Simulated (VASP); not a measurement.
# Cs2AgBiBr6: formation energy of a vacancy on the Ag site, part 7 of 9

Wanted: what a vacancy on the Ag site costs in Cs2AgBiBr6 and how the lattice relaxes round it. The start is a cell from a database of measured crystal structures.

VASP 6.6.1, plane waves and PAW; the level of theory is named at each step.

So far. Step 7 (The defect cell, spin collinear, charge 0): The 6 first neighbours (Br) lie 2.85 Å from the site in the perfect crystal and 2.89 Å on average after the relaxation (+1.7 %).

### 8. The defect cell, charge 1

This step: PBE; plane waves and PAW (Bi, Cs_sv, Ag, Br) (VASP 6.6.1).

This cell carries charge +1, set by NELECT and balanced by a uniform background.

The input, INCAR:

```
SYSTEM = Cs8Ag3Bi4Br24
PREC = Normal
ENCUT = 300
EDIFF = 1E-05
NELM = 120
ISMEAR = 0
SIGMA = 0.05
LREAL = Auto
ALGO = Fast
GGA = PE
NELECT = 292
LORBIT = 11
LWAVE = True
LCHARG = .FALSE.
NCORE = 4
IBRION = 2
NSW = 50
ISIF = 2
EDIFFG = -0.03
POTIM = 0.4
MAXMIX = 40
ISYM = 0
```

The input, POSCAR:

```
Cs8Ag3Bi4Br24
1.0
   11.4613996634      0.0000000000      0.0000000000
    0.0000000000     11.4613996634      0.0000000000
    0.0000000000      0.0000000000     11.4613996634
Bi Cs Ag Br
4 8 3 24
Direct
    0.0000000000      0.0000000000      0.0000000000
    0.5000000000      0.5000000000      0.0000000000
    0.5000000000      0.0000000000      0.5000000000
    0.0000000000      0.5000000000      0.5000000000
    0.7500000000      0.7500000000      0.7500000000
    0.2500000000      0.2500000000      0.7500000000
    0.2500000000      0.7500000000      0.2500000000
    0.7500000000      0.2500000000      0.2500000000
    0.2500000000      0.2500000000      0.2500000000
    0.7500000000      0.7500000000      0.2500000000
    0.7500000000      0.2500000000      0.7500000000
    0.2500000000      0.7500000000      0.7500000000
    0.0000000000      0.0000000000      0.5000000000
    0.0000000000      0.5000000000      0.0000000000
    0.5000000000      0.0000000000      0.0000000000
    0.5002499300      0.5000931500      0.7470258800
    0.0000000000      0.0000000000      0.7483510900
    0.0000000000      0.5000000000      0.2483510900
    0.5000000000      0.0000000000      0.2483510900
    0.4999474800      0.4967314200      0.2508272800
    0.0000000000      0.0000000000      0.2516489100
    0.0000000000      0.5000000000      0.7516489100
    0.5000000000      0.0000000000      0.7516489100
    0.2523147700      0.5032054900      0.4992212300
    0.7516489100      0.0000000000      0.5000000000
    0.7516489100      0.5000000000      0.0000000000
    0.2516489100      0.0000000000      0.0000000000
    0.5005068300      0.7440823700      0.4968716800
    0.0000000000      0.2483510900      0.5000000000
    0.0000000000      0.7483510900      0.0000000000
    0.5000000000      0.2483510900      0.0000000000
    0.7476735600      0.5027633900      0.4941084300
    0.2483510900      0.0000000000      0.5000000000
    0.2483510900      0.5000000000      0.0000000000
    0.7483510900      0.0000000000      0.0000000000
    0.5010023100      0.2493567300      0.4960363000
    0.0000000000      0.7516489100      0.5000000000
    0.0000000000      0.2516489100      0.0000000000
    0.5000000000      0.7516489100      0.0000000000
```

The input, KPOINTS:

```
Automatic mesh
0
Gamma
1 1 1
0 0 0
```

The projector-augmented-wave data sets are Bi, Cs_sv, Ag and Br (PBE family, release 64).

The run is started by

```sh
> mpirun -np 4 vasp_gam
```

What it wrote:

```text
[... set-up lines as in an earlier step ...]
 entering main loop
       N       E                     dE             d eps       ncg     rms          rms(c)
DAV:   1     0.238376355317E+04    0.23838E+04   -0.97356E+04   358   0.953E+02
DAV:   2     0.199638746775E+03   -0.21841E+04   -0.21214E+04   524   0.234E+02
DAV:   3    -0.111334173407E+03   -0.31097E+03   -0.30848E+03   404   0.958E+01
DAV:   4    -0.120766015435E+03   -0.94318E+01   -0.94012E+01   412   0.185E+01
DAV:   5    -0.120936465778E+03   -0.17045E+00   -0.17036E+00   420   0.247E+00BRMIX: very serious problems
 the old and the new charge density differ
 old charge density:   293.00000 new  292.00006
    0.149E+01
RMM:   6    -0.114339757316E+03    0.65967E+01   -0.12527E+01   350   0.540E+00    0.119E+01
RMM:   7    -0.113755959782E+03    0.58380E+00   -0.38589E+00   350   0.292E+00    0.554E+00
RMM:   8    -0.113791439879E+03   -0.35480E-01   -0.91877E-01   355   0.141E+00    0.336E+00
RMM:   9    -0.113727952409E+03    0.63487E-01   -0.18924E-01   350   0.833E-01    0.137E+00
RMM:  10    -0.113755665471E+03   -0.27713E-01   -0.68067E-02   353   0.495E-01    0.201E+00
RMM:  11    -0.113731476218E+03    0.24189E-01   -0.23936E-02   352   0.294E-01    0.430E-01
RMM:  12    -0.113730438160E+03    0.10381E-02   -0.44151E-03   359   0.124E-01    0.293E-01
RMM:  13    -0.113731168460E+03   -0.73030E-03   -0.17100E-03   351   0.751E-02    0.327E-01
RMM:  14    -0.113730962666E+03    0.20579E-03   -0.10051E-03   350   0.583E-02    0.166E-01
RMM:  15    -0.113730854109E+03    0.10856E-03   -0.26994E-04   352   0.335E-02    0.387E-02
RMM:  16    -0.113730838445E+03    0.15665E-04   -0.11802E-04   298   0.161E-02    0.251E-02
RMM:  17    -0.113730838843E+03   -0.39889E-06   -0.22737E-05   218   0.894E-03
   1 F= -.11373084E+03 E0= -.11369271E+03  d E =-.113731E+03
 curvature:   0.00 expect dE= 0.000E+00 dE for cont linesearch  0.000E+00
 trial: gam= 0.00000 g(F)=  0.136E+00 g(S)=  0.000E+00 ort = 0.000E+00 (trialstep = 0.100E+01)
 search vector abs. value=  0.136E+00
 bond charge predicted
       N       E                     dE             d eps       ncg     rms          rms(c)
DAV:   1    -0.113825318868E+03   -0.94480E-01   -0.74901E+00   396   0.462E+00    0.121E+00
RMM:   2    -0.113858440715E+03   -0.33122E-01   -0.26005E-01   350   0.970E-01    0.120E+00
RMM:   3    -0.113850646011E+03    0.77947E-02   -0.33409E-02   350   0.347E-01    0.383E-01
RMM:   4    -0.113850383090E+03    0.26292E-03   -0.61681E-03   359   0.142E-01    0.268E-01
RMM:   5    -0.113850377811E+03    0.52784E-05   -0.17764E-03   350   0.753E-02    0.188E-01
RMM:   6    -0.113850272597E+03    0.10521E-03   -0.51208E-04   350   0.422E-02    0.751E-02
RMM:   7    -0.113850227137E+03    0.45459E-04   -0.12359E-04   311   0.180E-02    0.466E-02
RMM:   8    -0.113850217195E+03    0.99422E-05   -0.77751E-05   278   0.129E-02
   2 F= -.11385022E+03 E0= -.11381196E+03  d E =-.119378E+00
[... from here on, the cycles between the ionic steps are left out ...]
   3 F= -.11398429E+03 E0= -.11394586E+03  d E =-.253451E+00
   4 F= -.11399166E+03 E0= -.11395319E+03  d E =-.260818E+00
   5 F= -.11400275E+03 E0= -.11396424E+03  d E =-.110882E-01
   6 F= -.11402138E+03 E0= -.11398282E+03  d E =-.297253E-01
   7 F= -.11402252E+03 E0= -.11398395E+03  d E =-.308618E-01
   8 F= -.11403458E+03 E0= -.11399603E+03  d E =-.120626E-01
   9 F= -.11406101E+03 E0= -.11402272E+03  d E =-.384921E-01
  10 F= -.11407355E+03 E0= -.11403672E+03  d E =-.510341E-01
  11 F= -.11407599E+03 E0= -.11403863E+03  d E =-.534753E-01
  12 F= -.11408278E+03 E0= -.11404572E+03  d E =-.678192E-02
  13 F= -.11408307E+03 E0= -.11404594E+03  d E =-.707842E-02
  14 F= -.11408307E+03 E0= -.11404594E+03  d E =-.707103E-02
  15 F= -.11408388E+03 E0= -.11404677E+03  d E =-.818462E-03
 trial-energy change:   -0.000818  1 .order   -0.000766   -0.001686    0.000154
 step:   3.9300(harm=  3.8811)  dis= 0.00636  next Energy=  -114.083889 (dE=-0.824E-03)
 bond charge predicted
       N       E                     dE             d eps       ncg     rms          rms(c)
DAV:   1    -0.114083881190E+03    0.51593E-06   -0.27120E-03   372   0.928E-02    0.241E-02
RMM:   2    -0.114083884147E+03   -0.29565E-05   -0.87455E-05   295   0.180E-02
  16 F= -.11408388E+03 E0= -.11404676E+03  d E =-.818819E-03
 curvature:  -2.54 expect dE=-0.477E-03 dE for cont linesearch -0.433E-05
 trial: gam= 0.36937 g(F)=  0.188E-03 g(S)=  0.000E+00 ort = 0.301E-04 (trialstep = 0.418E+01)
 search vector abs. value=  0.282E-03
 reached required accuracy - stopping structural energy minimisation
 writing wavefunctions
```

The job ended after 2 min (4 MPI ranks of Intel Xeon 6975P-C (Granite Rapids), shared host; peak memory 0.81 GiB).

OUTCAR, selected parts (step 8):

```text
NELECT = 292

 ion  position               nearest neighbor table
   1  0.000  0.000  0.000-  17 2.88  21 2.88  27 2.88  30 2.88  35 2.88  38 2.88
   2  0.500  0.500  0.000-  20 2.88  26 2.88  31 2.88  34 2.88  39 2.88  16 2.90
   3  0.500  0.000  0.500-  36 2.86  23 2.88  25 2.88  33 2.88  19 2.88  28 2.93
   4  0.000  0.500  0.500-  18 2.88  22 2.88  29 2.88  37 2.88  24 2.89  32 2.89
   5  0.750  0.750  0.750-
   6  0.250  0.250  0.750-
   7  0.250  0.750  0.250-
   8  0.750  0.250  0.250-
   9  0.250  0.250  0.250-
  10  0.750  0.750  0.250-
  11  0.750  0.250  0.750-
  12  0.250  0.750  0.750-
  13  0.000  0.000  0.500-  17 2.85  21 2.85  25 2.85  29 2.85  33 2.85  37 2.85
  14  0.000  0.500  0.000-  18 2.85  22 2.85  26 2.85  30 2.85  34 2.85  38 2.85
  15  0.500  0.000  0.000-  19 2.85  23 2.85  27 2.85  31 2.85  35 2.85  39 2.85
  16  0.500  0.500  0.747-   2 2.90
  17  0.000  0.000  0.748-  13 2.85   1 2.88
  18  0.000  0.500  0.248-  14 2.85   4 2.88
  19  0.500  0.000  0.248-  15 2.85   3 2.88
  20  0.500  0.497  0.251-   2 2.88
  21  0.000  0.000  0.252-  13 2.85   1 2.88
  22  0.000  0.500  0.752-  14 2.85   4 2.88
  23  0.500  0.000  0.752-  15 2.85   3 2.88
  24  0.252  0.503  0.499-   4 2.89
  25  0.752  0.000  0.500-  13 2.85   3 2.88
[...]
38  0.000  0.252  0.000-  14 2.85   1 2.88
  39  0.500  0.752  0.000-  15 2.85   2 2.88

   k-points           NKPTS =      1   k-points in BZ     NKDIM =      1   number of bands    NBANDS=    175

 E-fermi :   0.3085

 k-point     1 :       0.0000    0.0000    0.0000
  band No.  band energies     occupation
    ...
    143      -0.3662      2.00000
    144      -0.3249      2.00000
    145       0.2859      1.47678
    146       0.2861      1.47378
    147       0.3063      1.04944
    148       2.9322      0.00000
    149       2.9345      0.00000
    150       2.9355      0.00000
    151       3.2841      0.00000
    152       3.2874      0.00000
    ...

  Total       -4.5594021     -4.5835982     -4.6522911     -0.0002932     -0.0116966      0.0253001
  in kB       -4.8518292     -4.8775772     -4.9506759     -0.0003120     -0.0124468      0.0269228
  external PRESSURE =      -4.8933608 kB  Pullay stress =       0.0000000 kB

 POSITION                                       TOTAL-FORCE (eV/Angst)
 -----------------------------------------------------------------------------------
      0.00076     11.46136     11.45618         0.000226     -0.000916      0.006340
      5.73068      5.72465     11.45404         0.001743      0.002513      0.024313
      5.73145      0.00260      5.72419        -0.001512      0.006934      0.004852
      0.00196      5.73104      5.72420        -0.005946      0.004347     -0.004342
      8.48579      8.48403      8.47982        -0.008993     -0.007756     -0.005190
      2.97701      2.97805      8.47878         0.006596      0.003478     -0.002975
      2.97608      8.48380      2.97249         0.003421     -0.004305      0.001153
      8.48513      2.97545      2.97120        -0.001790      0.001092     -0.001140
      2.97877      2.97619      2.97336         0.002413      0.001365      0.001065
      8.48744      8.48361      2.96992        -0.004000     -0.004278      0.000772
      8.48366      2.97522      8.47766        -0.002726      0.003734     -0.004839
      2.97487      8.48481      8.48173         0.007395     -0.005924     -0.006660
      0.00087      0.00080      5.72102        -0.000751      0.001358     -0.005081
     11.46124      5.73129     11.45092        -0.000436     -0.001035      0.005900
      5.73162     11.45048     11.45223        -0.000753      0.008826      0.000341
      5.73362      5.72647      8.63723        -0.000637      0.005827     -0.012065
     11.46140      0.00120      8.62936         0.000157     -0.003270     -0.013679
      0.01310      5.72792      2.86446        -0.010997      0.001451      0.002595
      5.72993     11.45565      2.86575         0.000960      0.015775     -0.001062
      5.72884      5.72417      2.81535         0.001320     -0.000426     -0.006081
      0.00036      0.00042      2.82853        -0.000984     -0.001970     -0.002338
     11.45106      5.72887      8.58060         0.010219      0.000901      0.014981
      5.73020     11.45703      8.58131         0.000010      0.002483      0.012265
      2.82109      5.73110      5.72835         0.005884      0.000225      0.004364
[...]
-----------------------------------------------------------------------------------
    total drift:                               -0.002764      0.035657      0.060596

  FREE ENERGIE OF THE ION-ELECTRON SYSTEM (eV)
  ---------------------------------------------------
  free  energy   TOTEN  =      -114.0838841466 eV

  energy  without entropy=     -114.0096433664  energy(sigma->0) =     -114.04676376

[... 5 parts as in an earlier step ...]

[... 3 further parts left out ...]
```

Step by step:

```
step  energy less that of the first step (eV)  largest force (eV/Å)
   1                                   0.0000                0.6584
   2                                  -0.1194                0.5208
   3                                  -0.2535                0.1896
   4                                  -0.2608                0.1263
   5                                  -0.2719                0.1134
   6                                  -0.2905                0.1222
   7                                  -0.2917                0.1650
   8                                  -0.3037                0.1345
   9                                  -0.3302                0.0639
  10                                  -0.3427                0.1506
  11                                  -0.3452                0.1066
  12                                  -0.3519                0.0851
  13                                  -0.3522                0.0543
  14                                  -0.3522                0.0588
  15                                  -0.3530                0.0308
  16                                  -0.3530                0.0245
```

The atoms that moved most (Å):

| atom | dx | dy | dz | length |
| --- | --- | --- | --- | --- |
| Cs6 | 0.112 | 0.113 | -0.117 | 0.197 |
| Cs11 | -0.112 | 0.110 | -0.118 | 0.197 |
| Cs5 | -0.110 | -0.112 | -0.116 | 0.195 |
| Cs12 | 0.110 | -0.111 | -0.114 | 0.193 |
| Cs9 | 0.113 | 0.111 | 0.108 | 0.192 |
| Cs7 | 0.111 | -0.112 | 0.107 | 0.191 |
| Cs8 | -0.111 | 0.110 | 0.106 | 0.189 |
| Cs10 | -0.109 | -0.112 | 0.105 | 0.188 |

Final coordinates:

```cif
data_structure
_symmetry_space_group_name_H-M 'P 1'
_symmetry_Int_Tables_number 1
_cell_length_a 11.4614
_cell_length_b 11.4614
_cell_length_c 11.4614
_cell_angle_alpha 90.000
_cell_angle_beta 90.000
_cell_angle_gamma 90.000
_cell_volume 1505.61
loop_
_atom_site_label
_atom_site_type_symbol
_atom_site_fract_x
_atom_site_fract_y
_atom_site_fract_z
_atom_site_occupancy
Bi1 Bi 0.00007 0.00000 0.99954 1
Bi2 Bi 0.50000 0.49947 0.99936 1
Bi3 Bi 0.50007 0.00023 0.49943 1
Bi4 Bi 0.00017 0.50003 0.49943 1
Cs5 Cs 0.74038 0.74023 0.73986 1
Cs6 Cs 0.25974 0.25983 0.73977 1
Cs7 Cs 0.25966 0.74021 0.25935 1
Cs8 Cs 0.74032 0.25961 0.25924 1
Cs9 Cs 0.25990 0.25967 0.25942 1
Cs10 Cs 0.74052 0.74019 0.25912 1
Cs11 Cs 0.74019 0.25959 0.73967 1
Cs12 Cs 0.25956 0.74029 0.74003 1
Ag13 Ag 0.00008 0.00007 0.49916 1
Ag14 Ag 0.99999 0.50005 0.99909 1
Ag15 Ag 0.50008 0.99905 0.99920 1
Br16 Br 0.50025 0.49963 0.75359 1
Br17 Br 0.00000 0.00010 0.75291 1
Br18 Br 0.00114 0.49976 0.24992 1
Br19 Br 0.49993 0.99950 0.25003 1
Br20 Br 0.49984 0.49943 0.24564 1
Br21 Br 0.00003 0.00004 0.24679 1
Br22 Br 0.99910 0.49984 0.74865 1
Br23 Br 0.49996 0.99962 0.74871 1
Br24 Br 0.24614 0.50003 0.49979 1
Br25 Br 0.74944 0.99974 0.50016 1
Br26 Br 0.74937 0.50005 0.99974 1
Br27 Br 0.24691 0.00005 0.99981 1
Br28 Br 0.49998 0.75447 0.49976 1
Br29 Br 0.00019 0.25084 0.50020 1
Br30 Br 0.00000 0.75303 0.99984 1
Br31 Br 0.49998 0.25015 0.99877 1
Br32 Br 0.75411 0.49996 0.49921 1
Br33 Br 0.25074 0.99978 0.50018 1
Br34 Br 0.25071 0.50001 0.99909 1
Br35 Br 0.75313 0.00004 0.99985 1
Br36 Br 0.50002 0.24655 0.49975 1
Br37 Br 0.99998 0.74952 0.50007 1
Br38 Br 0.00002 0.24682 0.99988 1
Br39 Br 0.50000 0.74876 0.00009 1
```

This step gave:

* electronic cycles: 126
* electrons: 292
* free energy (TOTEN): -114.0839 eV
* energy at zero smearing: -114.0468 eV
* Fermi energy: 0.3085 eV

The run ended after 16 ionic steps, 0.353 eV below its first step, once the forces on the free atoms met EDIFFG = -0.03.

The 6 first neighbours (Br) lie 2.85 Å from the site in the perfect crystal and 2.91 Å on average after the relaxation (+2.3 %).

Levels at the Fermi energy are partly filled: the carrier is shared among close levels or spread over a band.

(Part 7 of 9 ends here.)

[Lines on the potential files, build, host, timing and source positions are cut from VASP's logs without a mark.]

[Logs are printed without paths, hosts, clocks, repeated set-up lines and the standing remarks that a program may print on its own settings, such as how far it seeks lower states.]

[Hosts, paths, dates, database ids (printed as entryN), source tags and the programs' standing remarks are cut or masked in the printed files.]

[In band tables of VASP the shares of atoms and orbitals are scaled to a sum of 1 inside the atoms' spheres.]

[Runs that stopped without an error message from VASP are left out.]
